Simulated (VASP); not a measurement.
# Ti2OsPt5: accuracy against cost in the smearing and plane-wave cutoff, part 3 of 6

Aim: find what the smearing and plane-wave cutoff change for Ti2OsPt5, and what they cost. The series runs use PBE, on a cell relaxed with PBE. The cell is invented: it takes the structure of COD entry 1539263, TiPt3 (space group 221 there), with some of its atoms replaced by other elements, volume scaled by an estimate. It may not be a known or stable phase.

VASP 6.6.1; PBE; plane waves and PAW (Pt, Os, Ti_sv); invented cell.

So far. Step 4 (Smearing: ISMEAR = -1, SIGMA = 0.01): The series starts at -7.9059 eV an atom and 0.00 GPa, after 17 cycles in 82 s. The entropy term T·S comes to 0.19 meV an atom in size. Step 5 (Smearing: ISMEAR = -1, SIGMA = 0.05): Against the run before the energy at zero width moves by -0.01 meV an atom while the pressure stays within 0.01 GPa, after 17 cycles in 80 s. The entropy term T·S comes to 4.50 meV an atom in size. The relaxed cell has a = 5.509, c = 7.975 Å (conventional setting).

The structure was built from a prototype and need not be the compound's stable phase.

## 6. Smearing: ISMEAR = -1, SIGMA = 0.1

Contents of INCAR:

```
SYSTEM = Ti2OsPt5
PREC = Accurate
ENCUT = 400
EDIFF = 1E-06
NELM = 100
ISMEAR = -1
SIGMA = 0.1
LREAL = .FALSE.
ALGO = Normal
GGA = PE
LORBIT = 11
LWAVE = .FALSE.
LCHARG = .FALSE.
KPAR = 4
ISIF = 2
```

Contents of POSCAR:

```
Ti2OsPt5
1.0
   -2.7545222433      2.7545222433      3.9876287078
    2.7545222433     -2.7545222433      3.9876287078
    2.7545222433      2.7545222433     -3.9876287078
Pt Os Ti
5 1 2
Direct
    0.5000000000      0.5000000000      0.0000000000
    0.0000000000      0.5000000000      0.0000000000
    0.5000000000      0.0000000000      0.0000000000
    0.5000000000      0.5000000000      0.5000000000
    0.0000000000      0.0000000000      0.5000000000
    0.0000000000      0.0000000000      0.0000000000
    0.0000000000      0.5000000000      0.5000000000
    0.5000000000      0.0000000000      0.5000000000
```

Contents of KPOINTS:

```
Automatic mesh
0
Gamma
7 7 7
0 0 0
```

PAW data sets: Pt, Os and Ti_sv (PBE family, release 64).

Run with:

```
$ mpirun -np 4 vasp_std
```

Output:

```text
[... set-up lines as in an earlier step ...]
 entering main loop
       N       E                     dE             d eps       ncg     rms          rms(c)
DAV:   1     0.768250765829E+03    0.76825E+03   -0.34429E+04  4024   0.152E+03
DAV:   2     0.266997488591E+02   -0.74155E+03   -0.70932E+03  4090   0.455E+02
DAV:   3    -0.628380731881E+02   -0.89538E+02   -0.85396E+02  6532   0.137E+02
DAV:   4    -0.695385797483E+02   -0.67005E+01   -0.66421E+01  5670   0.341E+01
[...]
DAV:  15    -0.633190167553E+02    0.17252E-05   -0.86317E-05  5811   0.534E-02    0.148E-02
DAV:  16    -0.633190145942E+02    0.21611E-05   -0.12858E-05  5395   0.212E-02    0.386E-03
DAV:  17    -0.633190138871E+02    0.70709E-06   -0.10377E-06  3019   0.803E-03
   1 F= -.63319014E+02 E0= -.63247615E+02  d E =-.142797E+00
```

Wall time 86 s (4 MPI ranks of Intel Xeon Platinum 8488C (Sapphire Rapids), shared host); peak memory 1.2 GiB.

Parts of OUTCAR (step 6):

```text
  Total        0.0669240      0.0669240      0.0797046      0.0000000     -0.0000000      0.0000000
  in kB        0.8859820      0.8859820      1.0551808      0.0000000     -0.0000000      0.0000000
  external PRESSURE =       0.9423816 kB  Pullay stress =       0.0000000 kB

 POSITION                                       TOTAL-FORCE (eV/Angst)
 -----------------------------------------------------------------------------------
      0.00000      0.00000      3.98763         0.000000     -0.000000     -0.000000
      1.37726     -1.37726      1.99381         0.000000     -0.000000     -0.000000
     -1.37726      1.37726      1.99381         0.000000      0.000000      0.000000
      1.37726      1.37726      1.99381         0.000000     -0.000000     -0.000000
      1.37726      1.37726     -1.99381         0.000000     -0.000000     -0.000000
      0.00000      0.00000      0.00000         0.000000     -0.000000     -0.000000
      2.75452      0.00000      0.00000        -0.000000     -0.000000     -0.000000
      0.00000      2.75452      0.00000        -0.000000      0.000000      0.000000
 -----------------------------------------------------------------------------------
    total drift:                                0.000000      0.000000     -0.000000

  FREE ENERGIE OF THE ION-ELECTRON SYSTEM (eV)
  ---------------------------------------------------
  free  energy   TOTEN  =       -63.3190138871 eV

  energy  without entropy=      -63.1762166712  energy(sigma->0) =      -63.24761528

[... 2 parts as in an earlier step ...]

[... 1 further part left out ...]
[key lines of the parts left out:]
E-fermi :  10.7229
```

Against the run before the energy at zero width moves by -0.01 meV an atom and the pressure by +0.09 GPa, after 17 cycles in 86 s. The entropy term T·S comes to 17.85 meV an atom in size.

## 7. Smearing: ISMEAR = -1, SIGMA = 0.2

Changes to INCAR since step 6:

```diff
@@ -6,3 +6,3 @@
 ISMEAR = -1
-SIGMA = 0.1
+SIGMA = 0.2
 LREAL = .FALSE.
```

POSCAR is that of step 6.

KPOINTS is that of step 6.

Run with:

```
$ mpirun -np 4 vasp_std
```

Output:

```text
[... set-up lines as in an earlier step ...]
 entering main loop
       N       E                     dE             d eps       ncg     rms          rms(c)
DAV:   1     0.768138780359E+03    0.76814E+03   -0.34429E+04  4024   0.152E+03
DAV:   2     0.264723844237E+02   -0.74167E+03   -0.70950E+03  4090   0.455E+02
DAV:   3    -0.629900825772E+02   -0.89462E+02   -0.85303E+02  6532   0.137E+02
DAV:   4    -0.697109366547E+02   -0.67209E+01   -0.66631E+01  5670   0.341E+01
[...]
DAV:  15    -0.635466613371E+02    0.56006E-05   -0.10627E-04  5564   0.560E-02    0.149E-02
DAV:  16    -0.635466603850E+02    0.95214E-06   -0.20135E-05  5404   0.204E-02    0.565E-03
DAV:  17    -0.635466601674E+02    0.21755E-06   -0.79591E-06  3374   0.892E-03
   1 F= -.63546660E+02 E0= -.63224159E+02  d E =-.645002E+00
```

The job ended after 81 s (4 MPI ranks; peak memory 1.2 GiB).

Parts of OUTCAR (step 7):

```text
  Total        0.5182266      0.5182266      0.3015188      0.0000000     -0.0000000      0.0000000
  in kB        6.8606143      6.8606143      3.9916982      0.0000000     -0.0000000      0.0000000
  external PRESSURE =       5.9043089 kB  Pullay stress =       0.0000000 kB

 POSITION                                       TOTAL-FORCE (eV/Angst)
 -----------------------------------------------------------------------------------
      0.00000      0.00000      3.98763         0.000000     -0.000000      0.000000
      1.37726     -1.37726      1.99381         0.000000      0.000000      0.000000
     -1.37726      1.37726      1.99381        -0.000000      0.000000      0.000000
      1.37726      1.37726      1.99381        -0.000000     -0.000000      0.000000
      1.37726      1.37726     -1.99381        -0.000000      0.000000      0.000000
      0.00000      0.00000      0.00000         0.000000      0.000000      0.000000
      2.75452      0.00000      0.00000        -0.000000      0.000000     -0.000000
      0.00000      2.75452      0.00000         0.000000     -0.000000      0.000000
 -----------------------------------------------------------------------------------
    total drift:                                0.000000      0.000000     -0.000000

  FREE ENERGIE OF THE ION-ELECTRON SYSTEM (eV)
  ---------------------------------------------------
  free  energy   TOTEN  =       -63.5466601674 eV

  energy  without entropy=      -62.9016586053  energy(sigma->0) =      -63.22415939

[... 2 parts as in an earlier step ...]

[... 1 further part left out ...]
[key lines of the parts left out:]
E-fermi :  10.7496
```

Against the run before the energy at zero width moves by +2.93 meV an atom and the pressure by +0.50 GPa, after 17 cycles in 81 s. The entropy term T·S comes to 80.63 meV an atom in size.

## 8. Smearing: ISMEAR = -1, SIGMA = 0.5

Changes to INCAR since step 7:

```diff
@@ -6,3 +6,3 @@
 ISMEAR = -1
-SIGMA = 0.2
+SIGMA = 0.5
 LREAL = .FALSE.
```

POSCAR is that of step 7.

KPOINTS is that of step 7.

Run with:

```
$ mpirun -np 4 vasp_std
```

Output:

```text
[... set-up lines as in an earlier step ...]
 entering main loop
       N       E                     dE             d eps       ncg     rms          rms(c)
DAV:   1     0.767325038571E+03    0.76733E+03   -0.34429E+04  4024   0.152E+03
DAV:   2     0.249229514290E+02   -0.74240E+03   -0.71074E+03  4090   0.455E+02
DAV:   3    -0.642293064443E+02   -0.89152E+02   -0.85108E+02  6532   0.137E+02
[... 24 lines left out ...]
DAV:  28    -0.655252791652E+02   -0.52898E-05   -0.52903E-05  2140   0.537E-04    0.985E-04
DAV:  29    -0.655252837909E+02   -0.46257E-05   -0.46249E-05  2155   0.436E-04    0.122E-03
DAV:  30    -0.655252878879E+02   -0.40970E-05   -0.40996E-05  2130   0.376E-04    0.130E-03
[...]
DAV:  38    -0.655253098493E+02   -0.20403E-05   -0.20404E-05  2096   0.178E-04    0.234E-03
DAV:  39    -0.655253117473E+02   -0.18981E-05   -0.18987E-05  2077   0.158E-04    0.245E-03
DAV:  40    -0.655253135152E+02   -0.17679E-05   -0.17703E-05  2052   0.156E-04    0.251E-03
[... 3 lines left out ...]
DAV:  44    -0.655253194783E+02   -0.13410E-05   -0.13440E-05  2035   0.151E-04    0.271E-03
DAV:  45    -0.655253207273E+02   -0.12490E-05   -0.12550E-05  2035   0.206E-04    0.269E-03
DAV:  46    -0.655253218938E+02   -0.11665E-05   -0.11728E-05  2034   0.201E-04    0.266E-03
DAV:  47    -0.655253229883E+02   -0.10945E-05   -0.10957E-05  2032   0.166E-04    0.273E-03
DAV:  48    -0.655253240106E+02   -0.10223E-05   -0.10243E-05  2031   0.129E-04    0.278E-03
DAV:  49    -0.655253249659E+02   -0.95537E-06   -0.95706E-06  2029   0.115E-04
 -----------------------------------------------------------------------------
|                                                                             |
|           W    W    AA    RRRRR   N    N  II  N    N   GGGG   !!!           |
|           W    W   A  A   R    R  NN   N  II  NN   N  G    G  !!!           |
|           W    W  A    A  R    R  N N  N  II  N N  N  G       !!!           |
|           W WW W  AAAAAA  RRRRR   N  N N  II  N  N N  G  GGG   !            |
|           WW  WW  A    A  R   R   N   NN  II  N   NN  G    G                |
|           W    W  A    A  R    R  N    N  II  N    N   GGGG   !!!           |
|                                                                             |
|     Your highest band is occupied at some k-points! Unless you are          |
|     performing a calculation for an insulator or semiconductor, without     |
|     unoccupied bands, you have included TOO FEW BANDS!! Please increase     |
|     the parameter NBANDS in file INCAR to ensure that the highest band      |
|     is unoccupied at all k-points. It is always recommended to include      |
|     a few unoccupied bands to accelerate the convergence of                 |
|     molecular-dynamics runs (even for insulators or semiconductors),        |
|     since the presence of unoccupied bands improves wavefunction            |
|     prediction and helps to suppress 'band-crossings'.                      |
|                                                                             |
 -----------------------------------------------------------------------------

   1 F= -.65525325E+02 E0= -.63024468E+02  d E =-.500171E+01
```

It took 2.7 min on 4 MPI ranks; peak memory 1.2 GiB.

OUTCAR, selected parts (step 8):

```text
   NELECT =      82.0000    total number of electrons

 E-fermi :  10.7956

 k-point     1 :       0.0000    0.0000    0.0000
  band No.  band energies     occupation
    ...
     36      10.5707      1.22122
     37      10.5707      1.22122
     38      10.5838      1.20872
     39      10.5838      1.20872
     40      10.9949      0.80334
     41      11.4143      0.44981
     42      11.6897      0.28658
     43      11.6897      0.28658
     44      12.4458      0.07112
     45      12.5261      0.06088
    ...

  Total        4.0536558      4.0536558      2.5860545      0.0000000      0.0000000      0.0000000
  in kB       53.6648820     53.6648820     34.2358400      0.0000000      0.0000000      0.0000000
  external PRESSURE =      47.1885347 kB  Pullay stress =       0.0000000 kB

 POSITION                                       TOTAL-FORCE (eV/Angst)
 -----------------------------------------------------------------------------------
      0.00000      0.00000      3.98763         0.000000     -0.000000      0.000000
      1.37726     -1.37726      1.99381         0.000000     -0.000000      0.000000
     -1.37726      1.37726      1.99381         0.000000     -0.000000      0.000000
      1.37726      1.37726      1.99381         0.000000     -0.000000     -0.000000
      1.37726      1.37726     -1.99381         0.000000     -0.000000      0.000000
      0.00000      0.00000      0.00000         0.000000     -0.000000      0.000000
      2.75452      0.00000      0.00000        -0.000000      0.000000      0.000000
      0.00000      2.75452      0.00000        -0.000000      0.000000     -0.000000
 -----------------------------------------------------------------------------------
    total drift:                                0.000000      0.000000     -0.000000

  FREE ENERGIE OF THE ION-ELECTRON SYSTEM (eV)
  ---------------------------------------------------
  free  energy   TOTEN  =       -65.5253249659 eV

  energy  without entropy=      -60.5236101403  energy(sigma->0) =      -63.02446755

[... 8 parts as in an earlier step ...]

[... 9 further parts left out ...]
```

The run converged; its settings lie outside those of the reference runs, so its numbers are set aside.

So wide a smearing puts electrons into the highest band computed.

The two runs compared:

```
                    quantity  this run  sound run  difference
                  SCF cycles        49         17          32
    free energy (TOTEN) (eV)   -65.525    -63.248       -2.28
energy at zero smearing (eV)   -63.024    -63.248       0.223
           Fermi energy (eV)    10.796     10.707      0.0886
              pressure (GPa)    4.7189  0.0011074        4.72
```

The two runs differ clearly in the pressure: 4.72 GPa against 0.00111 GPa.

## 9. Smearing: ISMEAR = 1, SIGMA = 0.01

Changes to INCAR since step 8:

```diff
@@ -5,4 +5,4 @@
 NELM = 100
-ISMEAR = -1
-SIGMA = 0.5
+ISMEAR = 1
+SIGMA = 0.01
 LREAL = .FALSE.
```

POSCAR is that of step 8.

KPOINTS is that of step 8.

Run with:

```
$ mpirun -np 4 vasp_std
```

Output:

```text
[... set-up lines as in an earlier step ...]
 entering main loop
       N       E                     dE             d eps       ncg     rms          rms(c)
DAV:   1     0.768287779270E+03    0.76829E+03   -0.34429E+04  4024   0.152E+03
DAV:   2     0.267763372757E+02   -0.74151E+03   -0.70927E+03  4090   0.455E+02
DAV:   3    -0.627879782805E+02   -0.89564E+02   -0.85469E+02  6532   0.137E+02
DAV:   4    -0.694702924703E+02   -0.66823E+01   -0.66278E+01  5670   0.340E+01
[...]
DAV:  14    -0.632473997646E+02    0.27594E-04   -0.59307E-04  5740   0.130E-01    0.149E-02
DAV:  15    -0.632474027096E+02   -0.29450E-05   -0.35873E-05  5842   0.393E-02    0.109E-02
DAV:  16    -0.632474017158E+02    0.99382E-06   -0.39351E-06  4179   0.122E-02
   1 F= -.63247402E+02 E0= -.63247391E+02  d E =-.312790E-04
```

Elapsed: 70 s, on 4 MPI ranks; peak memory 1.2 GiB; 4.6 min of CPU time.

Parts of OUTCAR (step 9):

```text
  Total        0.0029700      0.0029700     -0.0159065      0.0000000      0.0000000      0.0000000
  in kB        0.0393188      0.0393188     -0.2105802      0.0000000      0.0000000      0.0000000
  external PRESSURE =      -0.0439809 kB  Pullay stress =       0.0000000 kB

 POSITION                                       TOTAL-FORCE (eV/Angst)
 -----------------------------------------------------------------------------------
      0.00000      0.00000      3.98763         0.000000      0.000000     -0.000000
      1.37726     -1.37726      1.99381        -0.000000      0.000000     -0.000000
     -1.37726      1.37726      1.99381        -0.000000      0.000000     -0.000000
      1.37726      1.37726      1.99381        -0.000000      0.000000      0.000000
      1.37726      1.37726     -1.99381        -0.000000      0.000000     -0.000000
      0.00000      0.00000      0.00000        -0.000000      0.000000     -0.000000
      2.75452      0.00000      0.00000        -0.000000     -0.000000     -0.000000
      0.00000      2.75452      0.00000         0.000000     -0.000000     -0.000000
 -----------------------------------------------------------------------------------
    total drift:                                0.000000      0.000000     -0.000000

  FREE ENERGIE OF THE ION-ELECTRON SYSTEM (eV)
  ---------------------------------------------------
  free  energy   TOTEN  =       -63.2474017158 eV

  energy  without entropy=      -63.2473704368  energy(sigma->0) =      -63.24739129

[... 2 parts as in an earlier step ...]

[... 1 further part left out ...]
[key lines of the parts left out:]
E-fermi :  10.7120
```

Against the first of the series the energy at zero width moves by +0.01 meV an atom and the pressure by -0.01 GPa, after 16 cycles in 70 s. The entropy term T·S comes to 0.00 meV an atom in size.

## 10. Smearing: ISMEAR = 1, SIGMA = 0.05

Changes to INCAR since step 9:

```diff
@@ -6,3 +6,3 @@
 ISMEAR = 1
-SIGMA = 0.01
+SIGMA = 0.05
 LREAL = .FALSE.
```

POSCAR is that of step 9.

KPOINTS is that of step 9.

Run with:

```
$ mpirun -np 4 vasp_std
```

Output:

```text
[... set-up lines as in an earlier step ...]
 entering main loop
       N       E                     dE             d eps       ncg     rms          rms(c)
DAV:   1     0.768287390181E+03    0.76829E+03   -0.34429E+04  4024   0.152E+03
DAV:   2     0.267763162812E+02   -0.74151E+03   -0.70924E+03  4090   0.455E+02
DAV:   3    -0.627885978156E+02   -0.89565E+02   -0.85468E+02  6532   0.137E+02
DAV:   4    -0.694707400977E+02   -0.66821E+01   -0.66321E+01  5670   0.340E+01
[...]
DAV:  15    -0.632475642518E+02   -0.25968E-05   -0.60536E-05  5908   0.479E-02    0.143E-02
DAV:  16    -0.632475616569E+02    0.25949E-05   -0.10243E-05  5306   0.191E-02    0.320E-03
DAV:  17    -0.632475612926E+02    0.36431E-06   -0.37738E-07  2911   0.491E-03
   1 F= -.63247561E+02 E0= -.63247543E+02  d E =-.542212E-04
```

Run time: 68 s. Hardware: 4 MPI ranks; peak memory 1.2 GiB.

From OUTCAR (step 10):

```text
  Total       -0.0139007     -0.0139007      0.0222795      0.0000000      0.0000000      0.0000000
  in kB       -0.1840266     -0.1840266      0.2949507      0.0000000      0.0000000      0.0000000
  external PRESSURE =      -0.0243675 kB  Pullay stress =       0.0000000 kB

 POSITION                                       TOTAL-FORCE (eV/Angst)
 -----------------------------------------------------------------------------------
      0.00000      0.00000      3.98763        -0.000000      0.000000     -0.000000
      1.37726     -1.37726      1.99381         0.000000     -0.000000      0.000000
     -1.37726      1.37726      1.99381         0.000000      0.000000     -0.000000
      1.37726      1.37726      1.99381        -0.000000     -0.000000      0.000000
      1.37726      1.37726     -1.99381        -0.000000     -0.000000     -0.000000
      0.00000      0.00000      0.00000        -0.000000     -0.000000     -0.000000
      2.75452      0.00000      0.00000         0.000000     -0.000000     -0.000000
      0.00000      2.75452      0.00000        -0.000000      0.000000     -0.000000
 -----------------------------------------------------------------------------------
    total drift:                                0.000000      0.000000     -0.000000

  FREE ENERGIE OF THE ION-ELECTRON SYSTEM (eV)
  ---------------------------------------------------
  free  energy   TOTEN  =       -63.2475612926 eV

  energy  without entropy=      -63.2475070714  energy(sigma->0) =      -63.24754322

[... 2 parts as in an earlier step ...]

[... 1 further part left out ...]
[key lines of the parts left out:]
E-fermi :  10.7061
```

Against the run before the energy at zero width moves by -0.02 meV an atom while the pressure stays within 0.01 GPa, after 17 cycles in 68 s. The entropy term T·S comes to 0.01 meV an atom in size.

## A check: too few bands and LASPH was left off

The log of the single point in step 8 has this warning:

```text
|     Your highest band is occupied at some k-points! Unless you are          |
|     performing a calculation for an insulator or semiconductor, without     |
|     unoccupied bands, you have included TOO FEW BANDS!! Please increase     |
|     the parameter NBANDS in file INCAR to ensure that the highest band      |
|     is unoccupied at all k-points. It is always recommended to include      |
|     a few unoccupied bands to accelerate the convergence of                 |
|     molecular-dynamics runs (even for insulators or semiconductors),        |
|     since the presence of unoccupied bands improves wavefunction            |
|     prediction and helps to suppress 'band-crossings'.                      |
```

With 49 bands, the top one holds electrons at some k points. With no empty band above it, the run can't tell whether further states should hold some too. If they should, the Fermi level and all that follows from it are off.

The input of the same run doesn't set LASPH, which is off by default. Inside the PAW spheres, exchange and correlation then miss part of what the density's non-spherical shape contributes. That usually matters most for d and f shells, such as those of Pt, Os and Ti, and VASP doesn't warn of it.

The rerun has more bands and turns LASPH on. Changes to INCAR:

```diff
+NBANDS = 80
+LASPH = .TRUE.
```

Started by `mpirun -np 4 vasp_std`, it ends with:

```text
DAV:  15    -0.655719734794E+02    0.82168E-06   -0.30916E-05  7912   0.322E-02    0.166E-02
DAV:  16    -0.655719711108E+02    0.23686E-05   -0.38330E-06  7336   0.108E-02    0.443E-03
DAV:  17    -0.655719714712E+02   -0.36039E-06   -0.56927E-07  4336   0.480E-03
   1 F= -.65571971E+02 E0= -.62976336E+02  d E =-.519127E+01
```

The runs of the test:

| run | bands | LASPH | pressure (GPa) | wall time |
| --- | --- | --- | --- | --- |
| first run | 49 | off | 4.72 | 2.7 min |
| the same again | 49 | off | 4.72 | 86 s |
| test | 64 | on | 4.98 | 54 s |
| rerun | 80 | on | 4.99 | 60 s |

The last step of the series changes these results by at most 0.01 GPa, which is about how well the rerun is converged in these settings. The warning on the bands is gone from the rerun's log. The first run was on 4 MPI ranks of Intel Xeon Platinum 8488C (Sapphire Rapids), shared host. The new runs used another build of VASP 6.6.1, on 4 MPI ranks of AMD EPYC (Zen 4) in a virtual machine, shared host.

The pressure goes from 4.72 to 4.99 GPa. The other numbers above are still those of the first settings.

(Continued in part 4 of 6.)

[Lines on the potential files, build, host, timing and source positions are cut from VASP's logs without a mark.]

[Logs are printed without paths, hosts, clocks, repeated set-up lines and the standing remarks that a program may print on its own settings, such as how far it seeks lower states.]

[Hosts, paths, dates, database ids (printed as entryN), source tags and the programs' standing remarks are cut or masked in the printed files.]

[In band tables of VASP the shares of atoms and orbitals are scaled to a sum of 1 inside the atoms' spheres.]
